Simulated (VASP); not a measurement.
# GW on BN (Qingsongite): a test of the settings, part 2 of 3

How far does the GW correction to the gap of BN (Qingsongite) depend on the settings? The starting structure is a measured crystal structure from the Crystallography Open Database. Cell and atoms stay as given.

VASP 6.6.1.

Results so far: G0W0 (response cutoff 100 eV, 6×6×6 mesh) 5.74 eV; G0W0 (response cutoff 160 eV, 6×6×6 mesh) 5.97 eV.

## (4) G0W0 (response cutoff 240 eV, 6×6×6 mesh)

Level of this step: G0W0 on LDA; plane waves and PAW (N_GW, B_GW) (VASP).

It reads the orbitals and their derivatives (WAVECAR and WAVEDER) of a run with the empty bands, which follows a ground-state run; neither is shown.

Input file INCAR:

```
SYSTEM = BN
PREC = Accurate
ENCUT = 450
ISMEAR = 0
SIGMA = 0.01
LREAL = .FALSE.
GGA = CA
NBANDS = 104
ALGO = EVGW0
NELMGW = 1
ENCUTGW = 240
NOMEGA = 40
PRECFOCK = Fast
NBANDSGW = 16
LWAVE = .FALSE.
LCHARG = .FALSE.
```

Input file POSCAR:

```
BN
1.0
    0.0000000000      1.8075000000      1.8075000000
    1.8075000000      0.0000000000      1.8075000000
    1.8075000000      1.8075000000      0.0000000000
N B
1 1
Direct
    0.7500000000      0.7500000000      0.7500000000
    0.0000000000      0.0000000000      0.0000000000
```

Input file KPOINTS:

```
Automatic mesh
0
Gamma
6 6 6
0 0 0
```

The projector-augmented-wave data sets are N_GW and B_GW (LDA family, release 64).

On the command line:

```sh
mpirun -np 8 vasp_std
```

What it wrote:

```text
[banner, memory and clock lines left out]
running    8 mpi-ranks, on    1 nodes
[...]
[... a notice as in an earlier step ...]

|                                                                             |
|           W    W    AA    RRRRR   N    N  II  N    N   GGGG   !!!           |
|           W    W   A  A   R    R  NN   N  II  NN   N  G    G  !!!           |
|           W    W  A    A  R    R  N N  N  II  N N  N  G       !!!           |
|           W WW W  AAAAAA  RRRRR   N  N N  II  N  N N  G  GGG   !            |
|           WW  WW  A    A  R   R   N   NN  II  N   NN  G    G                |
|           W    W  A    A  R    R  N    N  II  N    N   GGGG   !!!           |
|                                                                             |
|     The default for ENCUTGWSOFT is different in this version of VASP.       |
|     please manually set ENCUTGWSOFT =240 in the INCAR file.                 |
|                                                                             |

[...]
total number of BLAS operations        487.38 Gflops
NQ=  12   -0.3333    0.3333    0.0000,
|.........|.........|.........|.........|.........|.........|.........|.........
 performed       6622000 updates of chi_q(r,r)
 total number of BLAS operations        538.96 Gflops
NQ=  13    0.5000    0.5000    0.0000,
|.........|.........|.........|.........|.........|.........|.........|.........
 performed       6947000 updates of chi_q(r,r)
 total number of BLAS operations        561.02 Gflops
NQ=  14    0.5000    0.3333    0.1667,
|.........|.........|.........|.........|.........|.........|.........|.........
 performed       7785000 updates of chi_q(r,r)
 total number of BLAS operations        629.44 Gflops
NQ=  15   -0.3333    0.3333    0.1667,
|.........|.........|.........|.........|.........|.........|.........|.........
 performed       8570000 updates of chi_q(r,r)
 total number of BLAS operations        689.77 Gflops
NQ=  16   -0.3333    0.5000    0.1667,
|.........|.........|.........|.........|.........|.........|.........|.........
 performed       9205000 updates of chi_q(r,r)
 total number of BLAS operations        744.75 Gflops
 resolving degeneracies of screened two electron integrals

 calculate QP shifts <psi_nk| G(iteration)W_0 |psi_nk>: iteration 1
 entering main loop
[key lines of the parts left out:]
E-fermi :   9.6433
```

Elapsed: 23 s, on 8 MPI ranks of Intel Xeon 6975P-C (Granite Rapids), shared host; peak memory 1.2 GiB.

From OUTCAR (step 4):

```text
 QP shifts <psi_nk| G(iteration)W_0 |psi_nk>: iteration 1
 for sc-GW calculations column KS-energies equals QP-energies in previous step
 and V_xc(KS)=  KS-energies - (<T + V_ion + V_H > + <T+V_H+V_ion>^1  + <V_x>^1)
 k-point   1 :       0.0000    0.0000    0.0000
  band No.  KS-energies  QP-energies   sigma(KS)   V_xc(KS)     V^pw_x(r,r')   Z            occupation Imag(sigma)
      1     -12.5991     -14.7701     -18.2260     -15.4303     -26.3577       0.7766       2.0000       1.5162
      2       7.4707       6.5711     -19.5184     -18.4254     -21.8368       0.8230       2.0000       0.1234
      3       7.4707       6.5711     -19.5184     -18.4254     -21.8368       0.8230       2.0000       0.1234
      4       7.4707       6.5711     -19.5184     -18.4254     -21.8368       0.8230       2.0000       0.1234
      5      16.1567      17.6507     -12.3490     -14.1502      -7.0230       0.8294       0.0000      -0.1171
      6      16.1567      17.6507     -12.3490     -14.1502      -7.0230       0.8294       0.0000      -0.1171
      7      16.1567      17.6507     -12.3490     -14.1502      -7.0230       0.8294       0.0000      -0.1171
      8      17.9072      18.9058     -14.2761     -15.5093      -8.3641       0.8098       0.0000      -0.1468
    ...

[... 1 part as in an earlier step ...]

[... 2 further parts left out ...]
[key lines of the parts left out:]
E-fermi :   9.6433
```

G0W0 (response cutoff 240 eV, 6×6×6 mesh): the quasiparticle gap on this mesh is 6.107 eV, +1.761 eV from the LDA gap on the same points, with 104 bands.

## (5) GW0 with iterated eigenvalues (response cutoff 160 eV, 6×6×6 mesh)

It reads the orbitals and their derivatives (WAVECAR and WAVEDER) of a run with the empty bands, which follows a ground-state run; neither is shown.

Edit INCAR of step 4 so:

```diff
@@ -7,6 +7,6 @@
 GGA = CA
-NBANDS = 104
+NBANDS = 56
 ALGO = EVGW0
-NELMGW = 1
-ENCUTGW = 240
+NELMGW = 4
+ENCUTGW = 160
 NOMEGA = 40
```

POSCAR is that of step 4.

KPOINTS is that of step 4.

On the command line:

```sh
mpirun -np 8 vasp_std
```

What it wrote:

```text
[banner, memory and clock lines left out]
running    8 mpi-ranks, on    1 nodes
[...]
[... a notice as in an earlier step ...]

 [... a notice as in an earlier step ...]

 LDA part: xc-table for (Slater(with rela. corr.)+CA(PZ))
 , standard interpolation
 found WAVECAR, reading the header
 POSCAR, INCAR and KPOINTS ok, starting setup
[...]
reading WAVECAR
 the WAVECAR file was read successfully
 initial charge from wavefunction
 available memory per node:     34.28 GB, setting MAXMEM to     35098

 The Fermi energy was updated, please check that it is located mid-gap
 values below the HOMO (VB) or above the LUMO (CB) will cause erroneous energies
 E-fermi :   9.6433

 calculate exact exchange contribution
 the WAVEDER file was read successfully
energies w=
    0.000    0.000    1.398    0.000    2.788    0.000    4.162    0.000
    5.514    0.000    6.840    0.000    8.138    0.000    9.406    0.000
   10.647    0.000   11.863    0.000   13.057    0.000   14.234    0.000
[...]
total number of BLAS operations         77.86 Gflops
NQ=  12   -0.3333    0.3333    0.0000,
|.........|.........|.........|.........|.........|.........|.........|.........
 performed       3525000 updates of chi_q(r,r)
 total number of BLAS operations         85.16 Gflops
NQ=  13    0.5000    0.5000    0.0000,
|.........|.........|.........|.........|.........|.........|.........|.........
 performed       3697000 updates of chi_q(r,r)
 total number of BLAS operations         88.33 Gflops
NQ=  14    0.5000    0.3333    0.1667,
|.........|.........|.........|.........|.........|.........|.........|.........
 performed       4145000 updates of chi_q(r,r)
 total number of BLAS operations         99.58 Gflops
NQ=  15   -0.3333    0.3333    0.1667,
|.........|.........|.........|.........|.........|.........|.........|.........
 performed       4564000 updates of chi_q(r,r)
 total number of BLAS operations        110.10 Gflops
NQ=  16   -0.3333    0.5000    0.1667,
|.........|.........|.........|.........|.........|.........|.........|.........
 performed       4902000 updates of chi_q(r,r)
 total number of BLAS operations        118.01 Gflops
 resolving degeneracies of screened two electron integrals

 calculate QP shifts <psi_nk| G(iteration)W_0 |psi_nk>: iteration 4
 entering main loop
```

Wall time 47 s (8 MPI ranks); peak memory 0.95 GiB.

Parts of OUTCAR (step 5):

```text
 QP shifts <psi_nk| G(iteration)W_0 |psi_nk>: iteration 2
 k-point   1 :       0.0000    0.0000    0.0000
  band No. old QP-enery  QP-energies   sigma(KS)   T+V_ion+V_H  V^pw_x(r,r')   Z            occupation Imag(sigma)
      1     -14.5946     -14.9695     -17.9057       2.8312     -26.3577       0.7811       2.0000       1.6333
      2       6.8287       6.7539     -19.1580      25.8961     -21.8368       0.8257       2.0000       0.1164
      3       6.8287       6.7539     -19.1580      25.8961     -21.8368       0.8257       2.0000       0.1164
      4       6.8287       6.7539     -19.1580      25.8961     -21.8368       0.8257       2.0000       0.1164
      5      17.7840      18.0006     -12.2627      30.3069      -7.0230       0.8322       0.0000      -0.1342
      6      17.7840      18.0006     -12.2627      30.3069      -7.0230       0.8322       0.0000      -0.1342
      7      17.7840      18.0006     -12.2627      30.3069      -7.0230       0.8322       0.0000      -0.1342
      8      19.1247      19.3445     -14.0227      33.4166      -8.3641       0.8166       0.0000      -0.1622
    ...

 QP shifts <psi_nk| G(iteration)W_0 |psi_nk>: iteration 3
 k-point   1 :       0.0000    0.0000    0.0000
  band No. old QP-enery  QP-energies   sigma(KS)   T+V_ion+V_H  V^pw_x(r,r')   Z            occupation Imag(sigma)
      1     -14.9695     -15.0388     -17.8898       2.8312     -26.3577       0.7781       2.0000       1.6637
      2       6.7539       6.7452     -19.1527      25.8961     -21.8368       0.8269       2.0000       0.1169
      3       6.7539       6.7452     -19.1527      25.8961     -21.8368       0.8269       2.0000       0.1169
      4       6.7539       6.7452     -19.1527      25.8961     -21.8368       0.8269       2.0000       0.1169
      5      18.0006      18.0315     -12.2692      30.3069      -7.0230       0.8327       0.0000      -0.1346
      6      18.0006      18.0315     -12.2692      30.3069      -7.0230       0.8327       0.0000      -0.1346
      7      18.0006      18.0315     -12.2692      30.3069      -7.0230       0.8327       0.0000      -0.1346
      8      19.3445      19.3791     -14.0297      33.4166      -8.3641       0.8166       0.0000      -0.1628
    ...

 QP shifts <psi_nk| G(iteration)W_0 |psi_nk>: iteration 4
 k-point   1 :       0.0000    0.0000    0.0000
  band No. old QP-enery  QP-energies   sigma(KS)   T+V_ion+V_H  V^pw_x(r,r')   Z            occupation Imag(sigma)
      1     -15.0388     -15.0515     -17.8863       2.8312     -26.3577       0.7782       2.0000       1.6705
      2       6.7452       6.7442     -19.1521      25.8961     -21.8368       0.8271       2.0000       0.1169
      3       6.7452       6.7442     -19.1521      25.8961     -21.8368       0.8271       2.0000       0.1169
      4       6.7452       6.7442     -19.1521      25.8961     -21.8368       0.8271       2.0000       0.1169
      5      18.0315      18.0361     -12.2699      30.3069      -7.0230       0.8327       0.0000      -0.1347
      6      18.0315      18.0361     -12.2699      30.3069      -7.0230       0.8327       0.0000      -0.1347
      7      18.0315      18.0361     -12.2699      30.3069      -7.0230       0.8327       0.0000      -0.1347
      8      19.3791      19.3844     -14.0309      33.4166      -8.3641       0.8163       0.0000      -0.1631
    ...

[... 3 parts as in an earlier step ...]

[... 1 further part left out ...]
[key lines of the parts left out:]
E-fermi :   9.6433
```

GW0 with iterated eigenvalues (response cutoff 160 eV, 6×6×6 mesh): the quasiparticle gap on this mesh is 6.209 eV, +1.864 eV from the LDA gap on the same points, with 56 bands.

## (6) G0W0 (response cutoff 100 eV, 8×8×8 mesh)

It reads the orbitals and their derivatives (WAVECAR and WAVEDER) of a run with the empty bands, which follows a ground-state run; neither is shown.

Edit INCAR of step 5 so:

```diff
@@ -7,6 +7,6 @@
 GGA = CA
-NBANDS = 56
+NBANDS = 32
 ALGO = EVGW0
-NELMGW = 4
-ENCUTGW = 160
+NELMGW = 1
+ENCUTGW = 100
 NOMEGA = 40
```

POSCAR is that of step 5.

Input file KPOINTS:

```
Automatic mesh
0
Gamma
8 8 8
0 0 0
```

On the command line:

```sh
mpirun -np 8 vasp_std
```

What it wrote:

```text
[banner, memory and clock lines left out]
running    8 mpi-ranks, on    1 nodes
[...]
[... a notice as in an earlier step ...]

 [... a notice as in an earlier step ...]

 LDA part: xc-table for (Slater(with rela. corr.)+CA(PZ))
 , standard interpolation
 found WAVECAR, reading the header
 POSCAR, INCAR and KPOINTS ok, starting setup
[...]
reading WAVECAR
 the WAVECAR file was read successfully
 initial charge from wavefunction
 available memory per node:     34.45 GB, setting MAXMEM to     35274

 The Fermi energy was updated, please check that it is located mid-gap
 values below the HOMO (VB) or above the LUMO (CB) will cause erroneous energies
 E-fermi :   9.6418

 calculate exact exchange contribution
 the WAVEDER file was read successfully
energies w=
    0.000    0.000    1.324    0.000    2.639    0.000    3.940    0.000
    5.221    0.000    6.476    0.000    7.705    0.000    8.906    0.000
   10.081    0.000   11.231    0.000   12.362    0.000   13.476    0.000
[...]
total number of BLAS operations         52.70 Gflops
NQ=  25    0.5000    0.3750    0.1250,
|.........|.........|.........|.........|.........|.........|.........|.........
 performed      10170000 updates of chi_q(r,r)
 total number of BLAS operations         56.42 Gflops
NQ=  26   -0.3750    0.3750    0.1250,
|.........|.........|.........|.........|.........|.........|.........|.........
 performed      10808000 updates of chi_q(r,r)
 total number of BLAS operations         61.02 Gflops
NQ=  27   -0.2500    0.3750    0.1250,
|.........|.........|.........|.........|.........|.........|.........|.........
 performed      11324000 updates of chi_q(r,r)
 total number of BLAS operations         64.49 Gflops
NQ=  28   -0.3750    0.5000    0.1250,
|.........|.........|.........|.........|.........|.........|.........|.........
 performed      11722000 updates of chi_q(r,r)
 total number of BLAS operations         66.99 Gflops
NQ=  29   -0.2500    0.5000    0.2500,
|.........|.........|.........|.........|.........|.........|.........|.........
 performed      11996000 updates of chi_q(r,r)
 total number of BLAS operations         68.71 Gflops
 resolving degeneracies of screened two electron integrals

 calculate QP shifts <psi_nk| G(iteration)W_0 |psi_nk>: iteration 1
 entering main loop
```

Run time: 40 s. Hardware: 8 MPI ranks; peak memory 1.2 GiB.

OUTCAR, selected parts (step 6):

```text
 QP shifts <psi_nk| G(iteration)W_0 |psi_nk>: iteration 1
 for sc-GW calculations column KS-energies equals QP-energies in previous step
 and V_xc(KS)=  KS-energies - (<T + V_ion + V_H > + <T+V_H+V_ion>^1  + <V_x>^1)
 k-point   1 :       0.0000    0.0000    0.0000
  band No.  KS-energies  QP-energies   sigma(KS)   V_xc(KS)     V^pw_x(r,r')   Z            occupation Imag(sigma)
      1     -12.6004     -14.3626     -17.7052     -15.4307     -26.3586       0.7747       2.0000       1.4776
      2       7.4682       7.2074     -18.7413     -18.4254     -21.7903       0.8253       2.0000       0.0991
      3       7.4682       7.2074     -18.7413     -18.4254     -21.7903       0.8253       2.0000       0.0991
      4       7.4682       7.2074     -18.7413     -18.4254     -21.7903       0.8253       2.0000       0.0991
      5      16.1562      18.0192     -11.9158     -14.1504      -7.0543       0.8337       0.0000      -0.1254
      6      16.1562      18.0192     -11.9158     -14.1504      -7.0543       0.8337       0.0000      -0.1254
      7      16.1562      18.0192     -11.9158     -14.1504      -7.0543       0.8337       0.0000      -0.1254
      8      17.9056      19.3381     -13.7547     -15.5096      -8.3900       0.8163       0.0000      -0.1564
    ...

[... 1 part as in an earlier step ...]

[... 2 further parts left out ...]
[key lines of the parts left out:]
E-fermi :   9.6418
```

G0W0 (response cutoff 100 eV, 8×8×8 mesh): the quasiparticle gap on this mesh is 5.735 eV, +1.388 eV from the LDA gap on the same points, with 32 bands.

## Correction: the frequency grid was too coarse

The frequency grid of the run of step 5 drew no warning, which doesn't mean that it is fine enough. With NOMEGA = 40 and the range left to VASP, the grid reaches 331 eV, and near 10 eV its points lie 1.24 eV apart. A coarse grid also brings a wide broadening, because the default CSHIFT goes as OMEGAMAX/NOMEGA, and that shifts the quasiparticle levels.

The cure is more frequencies, with the end of the grid's dense part (OMEGAMAX) set by hand. CSHIFT is fixed as well, or the broadening would change with every grid. After a fresh ground state and empty bands, the GW step runs with these changes:

```diff
-NOMEGA = 40
+NOMEGA = 384
+MAXMEM = 1400
+OMEGAMAX = 30
+CSHIFT = 0.2
```

MAXMEM only caps each rank's memory. All runs of the test:

| run | NOMEGA | OMEGAMAX (eV) | CSHIFT (eV) | spacing near 10 eV (eV) | gap (eV) | wall time |
| --- | --- | --- | --- | --- | --- | --- |
| first run | 40 | default | default | 1.24 | 6.209 | 47 s |
| the same again | 40 | default | default | 1.24 | 6.209 | 72 s |
| test | 192 | 30 | 0.4 | 0.31 | 6.188 | 78 s |
| test | 192 | 30 | 0.2 | 0.31 | 6.177 | 82 s |
| rerun | 384 | 30 | 0.2 | 0.15 | 6.178 | 84 s |

Doubling the grid from 192 to 384 points moves the gap by 2 meV. Halving the broadening from 0.4 to 0.2 eV moves it by 11 meV. The rerun is thus converged in the frequency integration to about 0.02 eV. Differences are taken before rounding. The first run was on 8 MPI ranks of Intel Xeon 6975P-C (Granite Rapids), shared host. The new runs used another build of VASP 6.6.1, on 8 MPI ranks of AMD EPYC (Zen 3) in a virtual machine, shared host.

Each of these GW runs was repeated in this way:

| run | first gap (eV) | rerun (eV) | change (eV) | direct gap (eV) | NOMEGA | last doubling (eV) | wall time, on various hosts |
| --- | --- | --- | --- | --- | --- | --- | --- |
| G0W0 on LDA, 32 bands, ENCUTGW 100 eV, 6×6×6 mesh | 5.738 | 5.718 | -0.019 | 10.809 → 10.799 | 40 → 384 | 0.000 | 11 s (8 ranks) → 17 s (4 ranks) |
| G0W0 on LDA, 56 bands, ENCUTGW 160 eV, 6×6×6 mesh | 5.968 | 5.950 | -0.018 | 10.955 → 10.946 | 40 → 384 | +0.003 | 15 s (8 ranks) → 30 s (8 ranks) |
| evGW0 on LDA, 56 bands, ENCUTGW 160 eV, 6×6×6 mesh (step 5) | 6.209 | 6.178 | -0.030 | 11.292 → 11.263 | 40 → 384 | +0.002 | 47 s (8 ranks) → 84 s (8 ranks) |
| G0W0 on LDA, 104 bands, ENCUTGW 240 eV, 6×6×6 mesh (step 4) | 6.107 | 6.087 | -0.019 | 11.080 → 11.068 | 40 → 384 | +0.004 | 23 s (8 ranks) → 78 s (8 ranks) |
| G0W0 on LDA, 32 bands, ENCUTGW 100 eV, 8×8×8 mesh (step 6) | 5.735 | 5.719 | -0.016 | 10.812 → 10.802 | 40 → 384 | 0.000 | 40 s (8 ranks) → 62 s (8 ranks) |

The coarse grids put every gap too high, by 0.02 to 0.03 eV. The reruns' values replace them. Differences between these gaps change by up to 0.014 eV. Anything else that rests on VASP's first quasiparticle levels still carries the first grid's error. The reruns keep the bands, response cutoff and k mesh of the first, so they say nothing about convergence in those.

(Continued in part 3 of 3.)

[Lines on the potential files, build, host, timing and source positions are cut from VASP's logs without a mark.]

[Logs are printed without paths, hosts, clocks, repeated set-up lines and the standing remarks that a program may print on its own settings, such as how far it seeks lower states.]

[Hosts, paths, dates, database ids (printed as entryN), source tags and the programs' standing remarks are cut or masked in the printed files.]
